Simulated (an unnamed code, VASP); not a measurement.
# Cross-check of HfN2 between VASP and the unnamed code, part 2 of 2

Wanted: the spread between two codes on one cell, functional and k mesh. The cell is invented: As first built, before any earlier steps moved the atoms (in the runner's words): it takes the WN2 structure with some of its atoms replaced by other elements, volume scaled by an estimate. It may not be a known or stable phase. The cell is taken from a series of VASP runs on this material, whose earlier steps may have relaxed, scaled or displaced it; both programs get it as it stands. Other levels of theory on this material are compared in a session of their own. Valence electrons are named where the data sets of a main pair hold unlike numbers.

VASP 6.6.1 and the unnamed code.

So far: Set-up; VASP: band structure, PBEsol.

**3. The unnamed code: band structure, PBEsol**

Level of this step: the unnamed code beside VASP: Kohn-Sham DFT, plane waves, PBEsol (unnamed code).

The unnamed code runs on its default PAW (the set named soft_2) files.

The same cell, functional, mesh and smearing now go to the unnamed code, which takes its cutoff from its data sets.

File input.yaml:

```yaml
crystal:
  lattice:
    - [3.2267951798, -1.142e-07, 0.0]
    - [-1.6133982797, 2.7944862001, 0.0]
    - [0.0, 0.0, 3.7742408865]
  atoms:
    - { symbol: Hf, position: [0.66666667, 0.33333333, 0.5] }
    - { symbol: "N", position: [0.0, 0.0, 0.8118065567] }
    - { symbol: "N", position: [0.0, 0.0, 0.1881934433] }
hamiltonian:
  xc: pbesol
  pseudopotentials: { kind: paw }
kpoints:
  mp_grid: { grid: [8, 8, 6] }
  band_path:
    path:
      - [0.0, 0.0, 0.0]
      - [0.13333, 0.0, 0.0]
      - [0.3, 0.0, 0.0]
      - [0.46667, 0.0, 0.0]
      - [0.46667, 0.06667, 0.0]
      - [0.41111, 0.17778, 0.0]
      - [0.35556, 0.28889, 0.0]
      - [0.28889, 0.28889, 0.0]
      - [0.17778, 0.17778, 0.0]
      - [0.06667, 0.06667, 0.0]
      - [0.0, 0.0, 0.03333]
      - [0.0, 0.0, 0.2]
      - [0.0, 0.0, 0.36667]
      - [0.0, 0.0, 0.5]
      - [0.16667, 0.0, 0.5]
      - [0.3, 0.0, 0.5]
      - [0.46667, 0.0, 0.5]
      - [0.46667, 0.06667, 0.5]
      - [0.41111, 0.17778, 0.5]
      - [0.35556, 0.28889, 0.5]
      - [0.28889, 0.28889, 0.5]
      - [0.17778, 0.17778, 0.5]
      - [0.06667, 0.06667, 0.5]
      - [0.5, 0.0, 0.46667]
      - [0.5, 0.0, 0.3]
      - [0.5, 0.0, 0.13333]
      - [0.33333, 0.33333, 0.0]
      - [0.33333, 0.33333, 0.16667]
      - [0.33333, 0.33333, 0.33333]
      - [0.33333, 0.33333, 0.5]
    npoints: 1
scf:
  occupations: { method: gaussian, width: 0.05 }
  n_extra_bands: 7
output:
  forces: true
  stress: true
  eigenvalues: true
```

Run with:

```sh
> dft run input.yaml --threads 2 --pin off --max-ram 4608MiB --backend cpu --events-out ev --progress --plain --runs-dir out
```

Numbers of over 12 decimals in the logs are rounded to 6 here.

Log:

```text
Warning: the atoms were moved onto the symmetric positions of the space group found under crystal.symmetry.tolerance 1.0e-5 (fractional; no operation is sought that the atoms, as they stand in a round, miss by more than twice it, and no atom is moved by as much as it), and the run uses the moved positions. Before a round's move an operation carried an atom to 2.15e-8 Å from where it should land, the largest such dist [...]
scf.n_extra_bands = 7 over 18 filled bands (N_el = 36.0): the run solves 25 bands
Engine: dft, x86_64-unknown-linux-gnu
Pseudopotentials: kind: paw
Pseudopotential: Hf, paw, valence charge 26, recommended cutoff 420 eV (normal), Hf.paw
Pseudopotential: N, paw, valence charge 5, recommended cutoff 420 eV (normal), N.paw
Functional definition: PBEsol
  exchange = pbesol_x
  correlation = pbesol_c
Crystal: 3 atoms, lattice volume = 34.033 Å³
Basis set: ecut = 420 eV, 709 PW (Γ), exchange–correlation on 48×48×54 points (8 copies of the dense FFT grid, shifted against one another)
Bands: 25, of which v1, the nominal top of the filled ones, is band 18 counted from 1 (17 counted from 0)
Symmetry: 12 space group operations
Space group: P-6m2 (ITA 187), of the structure as read, at distance tolerance 3.2e-5 Å
k-points: 40 of 384 (time reversal used)
Non-local potential: Hf, projectors of the file, l = 0: 3, l = 1: 2, l = 2: 2, l = 3: 3
Non-local potential: N, projectors of the file, l = 0: 2, l = 1: 2, l = 2: 1
PAW form: soft (Blöchl's): semilocal exchange-correlation on the pseudo side does not see the compensation charge
PAW frozen core: Hf, regenerated for the run's functional, and the local potential with it (the file was generated under x = pbe(κ = 0.804, μ = 0.219515), c = pbe(β = 0.066725))
PAW frozen core: N, regenerated for the run's functional, and the local potential with it (the file was generated under x = pbe(κ = 0.804, μ = 0.219515), c = pbe(β = 0.066725))
PAW one-centre angular grid: Hf, 590 points (default); XC on 64 Gauss nodes
PAW one-centre angular grid: N, 110 points (default); XC on 64 Gauss nodes
Initial density: superposition of atomic densities (neutral atoms: chi_scale 0, normalization atom), corrected by the library's trained network
Initial wavefunctions: pseudopotential atomic-orbital guess
Functional: x = pbesol(κ = 0.804, μ = 0.123457), c = pbesol(β = 0.046)
SCF iter   1: F=—  HF=-16357.416458 eV  |F-HF|=—  |Δ(HF+E_count)|=         —  Δρ=9.44e-3  dr2=3.13e-2  ethr=1.77e-3  ⟨swp⟩=5.0  Hψ=3756  notcnv=0  defer=36
preconditioner: auto → LDOS  [metal: Δε(μ)=0.038 eV  Ē_g=19.208 eV  σ=0.050 eV  W_gap=0.38  n_scr=8 (ndim 8)  ℏωp=37.1 eV  f_vac=0.018  D(μ)=1.29/eV (n_scr^D=8)  β→1.0]
SCF iter   2: F=—  HF=-16357.412790 eV  |F-HF|=—  |Δ(HF+E_count)|=   3.67e-3  Δρ=3.86e-3  dr2=4.44e-3  ethr=8.70e-5  ⟨swp⟩=2.0  Hψ=1713  notcnv=0  defer=64
SCF iter   3: F=—  HF=-16357.412219 eV  |F-HF|=—  |Δ(HF+E_count)|=   5.71e-4  Δρ=1.65e-3  dr2=1.04e-3  ethr=1.23e-5  ⟨swp⟩=2.0  Hψ=1666  notcnv=0  defer=64
SCF iter   4: F=—  HF=-16357.412036 eV  |F-HF|=—  |Δ(HF+E_count)|=   1.83e-4  Δρ=4.49e-4  dr2=8.70e-5  ethr=2.89e-6  ⟨swp⟩=2.4  Hψ=1332  notcnv=0  defer=64
SCF iter   5: F=—  HF=-16357.412040 eV  |F-HF|=—  |Δ(HF+E_count)|=   3.76e-6  Δρ=1.07e-4  dr2=2.08e-6  ethr=2.42e-7  ⟨swp⟩=2.1  Hψ=1493  notcnv=0  defer=64
SCF iter   6: F=—  HF=-16357.412037 eV  |F-HF|=—  |Δ(HF+E_count)|=   3.01e-6  Δρ=3.70e-5  dr2=3.45e-7  ethr=5.78e-9  ⟨swp⟩=2.3  Hψ=1734  notcnv=0  defer=64
SCF iter   7: F=-16357.412037 eV  HF=-16357.412037 eV  |F-HF|=7.29e-9  |Δ(HF+E_count)|=   2.02e-8  Δρ=9.10e-6  dr2=1.42e-8  ethr=2.78e-10  ⟨swp⟩=8.7  Hψ=4242  notcnv=0
SCF 1 converged in 7 iterations: F = -16357.412037 eV  dr2 = 1.42e-8
  greatest PAW one-centre occupation: 0.998 electrons in one spin orbital (limit 2), on the Hf atom at site 0 (counted from 0), in its partial waves of l = 3
NSCF: frozen V_eff on 30 k-points
SCF converged after 7 iterations
Free energy (F): -16357.412037 eV
Harris-Foulkes:  -16357.412037 eV  (|F-HF|=7.29e-9)
Internal energy: -16357.411169 eV  (E = F + TS)
E sigma→0 (E₀):  -16357.411603 eV
Entropy (-TS):   -0.000868 eV (-0.289 meV/atom)
Fermi energy:    16.926768 eV
--- Per-component energies (eV) ---
  E_band       = 36.782928
  E_kinetic    = 686.120053
  E_local      = -5874.012485  (includes V_loc(G=0)·N_el)
  E_nonlocal   = -1146.201579
  E_hartree    = 2704.128138
  E_xc         = -416.857501
  E_vxc        = -418.171326  (∫ρ·V_xc dr)
  E_paw        = -7052.464056  (= ΣΔE_a)
  E_vpaw       = 1380.791789  (= ΣTr[D̂ρ^β])
  E_aug_tail   = 0.000190  (compensation charges beyond the density's cutoff)
  E_ewald      = -5259.431218
  E_core_change = 1.307289  (= ΣΔE_core)
  E_smearing   = -0.000868  (= −TS)
  E_closure    = -0.000000  (closes the sum)
  Σ components = -16357.412037   (vs F -16357.412037, Δ=0.00e0)
--- Forces (eV/Å), atoms counted from 1 ---
  atom   1  Hf    -0.00000000    -0.00000000     0.00000000
  atom   2  N     -0.00000000    -0.00000000     0.15161025
  atom   3  N     -0.00000000    -0.00000000    -0.15161025
  max |Σ_I F_I| component: 4.53e-16 eV/Å
--- Stress (GPa, compression-positive) ---
        1.651315      -0.000000       0.000000
       -0.000000       1.651315      -0.000000
        0.000000      -0.000000       0.582326
  P = ⅓ Tr σ = 1.2950 GPa (12.950 kbar)
--- Band table (eV; the first three rows and the last of 40) ---
  k-point 0: bands = [... 14 lower, 11.7540, 11.7540, 16.4865, 16.4865, 17.4331, 20.2782, 20.8870, 20.8870, ... 3 higher]
  k-point 1: bands = [... 14 lower, 11.9094, 11.9094, 15.9084, 15.9084, 17.7456, 20.1911, 21.4320, 21.4320, ... 3 higher]
  k-point 2: bands = [... 14 lower, 12.3153, 12.3153, 14.9026, 14.9026, 17.9935, 20.3784, 21.5042, 21.5042, ... 3 higher]
  k-point 39: bands = [... 14 lower, 11.8986, 12.4223, 14.4166, 15.7745, 18.8156, 21.0043, 21.9144, 23.1903, ... 3 higher]
```

The job ended after 3.2 s (2 threads of Intel Xeon Platinum 8488C (Sapphire Rapids), shared host; peak memory 0.4 GiB; 5.5 s of CPU time).

In the SCF lines HF is the Harris–Foulkes energy and dr2 the Hartree energy of the density residual, in eV; the loop may stop once dr2 is under the threshold and the program's other checks hold. Hψ counts applications of the Hamiltonian.

**4. Side by side**

Known differences besides the potentials themselves: the data sets hold 36 valence electrons in the unnamed code (on its default PAW (the set named soft_2) files) and 20 in VASP; the cutoff is 420 eV in the unnamed code and 520 eV in VASP; the unnamed code makes its cores anew for this functional, VASP keeps those of its PBE data sets; VASP leaves aspherical gradient terms in its spheres out (LASPH is not set), the unnamed code keeps them. Total energies have different zeros and are not compared.

Both answers:

```
                                        quantity  unnamed  VASP  difference
                                  pressure (GPa)    1.29  0.01       +1.28
pressure without the unnamed code's Pulay correction (GPa)    0.65  0.01       +0.64
```

At this near-relaxed geometry the largest component of a force difference is 150 meV/Å. Levels from 3 eV below to 2 eV above the Fermi level differ by 10 meV r.m.s. and 22 meV at most; each VASP level is matched to the nearest of the unnamed code, which flatters the figure a little. The unnamed code's pressure holds a Pulay correction of 0.64 GPa; VASP's holds none.

**5. Further runs**

Further runs change the set-up of one program: the unnamed code's method, potentials or start, or VASP's data sets, cutoff or form of LDA. The table gives the unnamed code less VASP for each quantity, since a change that brings one quantity closer may part another.

```
                                        run  r.m.s. force difference (meV/Å)  pressure (GPa)  pressure without the unnamed code's Pulay correction (GPa)
                                   as above                               71             1.3                                              0.64
   unnamed's larger PAW set (cutoff 900 eV)                               65             1.4                                               1.2
norm-conserving potentials (cutoff 1143 eV)                               36            0.77
```

Wall times of the further runs, in the table's order: the unnamed code 11 s and the unnamed code 9.1 s, on 2 threads of Intel Xeon Platinum 8488C (Sapphire Rapids), shared host.

**6. Outcome**

```json
{
 "r.m.s. force difference (band structure, PBEsol)": "71 meV/Å",
 "difference in pressure (band structure, PBEsol)": "1.3 GPa"
}
```

In words: The r.m.s. force difference is 71 meV/Å (band structure, PBEsol), beyond the 12 meV/Å picked in this series as the mark of a large difference. The data sets hold unlike numbers of valence electrons (36 in the unnamed code and 20 in VASP), so part of the differences comes from the potentials. By the marks of this series, far apart in the band structure, PBEsol pair: the r.m.s. force difference, 71 meV/Å and the difference in pressure, 1.3 GPa. Band structure, PBEsol, the unnamed code's larger PAW set (cutoff 900 eV): the difference in pressure without the unnamed code's Pulay correction goes from 0.64 to 1.2 GPa. Band structure, PBEsol, norm-conserving potentials (cutoff 1143 eV): r.m.s. force difference goes from 71 to 36 meV/Å; the difference in pressure goes from 1.3 to 0.77 GPa. 9 further runs of this series are not shown here. How closely two codes agree says nothing of how well the functional describes the real material.

**Going back: the electronic cycle stopped too early and LASPH was left off**

Step 2, named below, is in an earlier part.

The electronic cycle of VASP's band run in step 2 ended like this:

```text
DAV:  11    -0.302686046624E+02    0.59234E-04   -0.51982E-04  1444   0.175E-01    0.453E-01
DAV:  12    -0.302686153443E+02   -0.10682E-04   -0.12181E-04  1436   0.743E-02    0.664E-02
DAV:  13    -0.302686156588E+02   -0.31449E-06   -0.26177E-06  1328   0.144E-02
```

It met EDIFF = 1e-06 eV while the density's residual, rms(c) in the last column, was still 0.0066. EDIFF only tests the change in energy from one step to the next, and that can pause while the density is still moving.

The input of the same run doesn't set LASPH, which is off by default. Inside the PAW spheres, exchange and correlation then miss part of what the density's non-spherical shape contributes. That usually matters most for d and f shells, such as those of Hf, and VASP doesn't warn of it.

The rerun has a tighter EDIFF and turns LASPH on. Its thresholds are tighter too, and the first input is also run with tightened thresholds, to tell their effect from the setting's. Changes to INCAR:

```diff
-EDIFF = 1E-06
+EDIFF = 1E-09
-NELM = 100
+NELM = 300
+KPAR = 2
+LASPH = .TRUE.
```

KPAR shares the k points among the ranks. Before and after:

| run | EDIFF (eV) | last rms(c) | LASPH | pressure (GPa) | largest force (eV/Å) |
| --- | --- | --- | --- | --- | --- |
| first run | 1e-06 | 6.6e-03 | off | 0.01 | 0.001 |
| tighter thresholds | 1e-08 | 2.5e-04 | off | 0.01 | 0.002 |
| test | 1e-08 | 2.3e-04 | on | 0.01 | 0.024 |
| rerun | 1e-09 | 2.4e-05 | on | 0.01 | 0.024 |

The last step of the series changes these results by at most 0.01 GPa and 0.001 eV/Å, which is about how well the rerun is converged in these settings. The first run was on 1 MPI rank of Intel Xeon Platinum 8488C (Sapphire Rapids), shared host. The new runs used another build of VASP 6.6.1, on 2 MPI ranks of AMD EPYC (Zen 4) in a virtual machine, shared host.

The largest force goes from 0.001 to 0.024 eV/Å. Single force components change by up to 0.025 eV/Å. These values supersede the first ones. Other numbers and conclusions above still rest on the first settings, and may be off too.

The r.m.s. difference from the unnamed code's forces, the unnamed code on PAW, goes from 71 to 83 meV/Å. The r.m.s. difference from the unnamed code's forces, the unnamed code on PAW accurate, goes from 65 to 77 meV/Å. The r.m.s. difference from the unnamed code's forces, the unnamed code on NC, goes from 36 to 24 meV/Å.

[Lines on the potential files, build, host, timing and source positions are cut from VASP's logs without a mark.]

[Logs are printed without paths, hosts, clocks, repeated set-up lines and the standing remarks that a program may print on its own settings, such as how far it seeks lower states.]

[Hosts, paths, dates, database ids (printed as entryN), source tags and the programs' standing remarks are cut or masked in the printed files.]
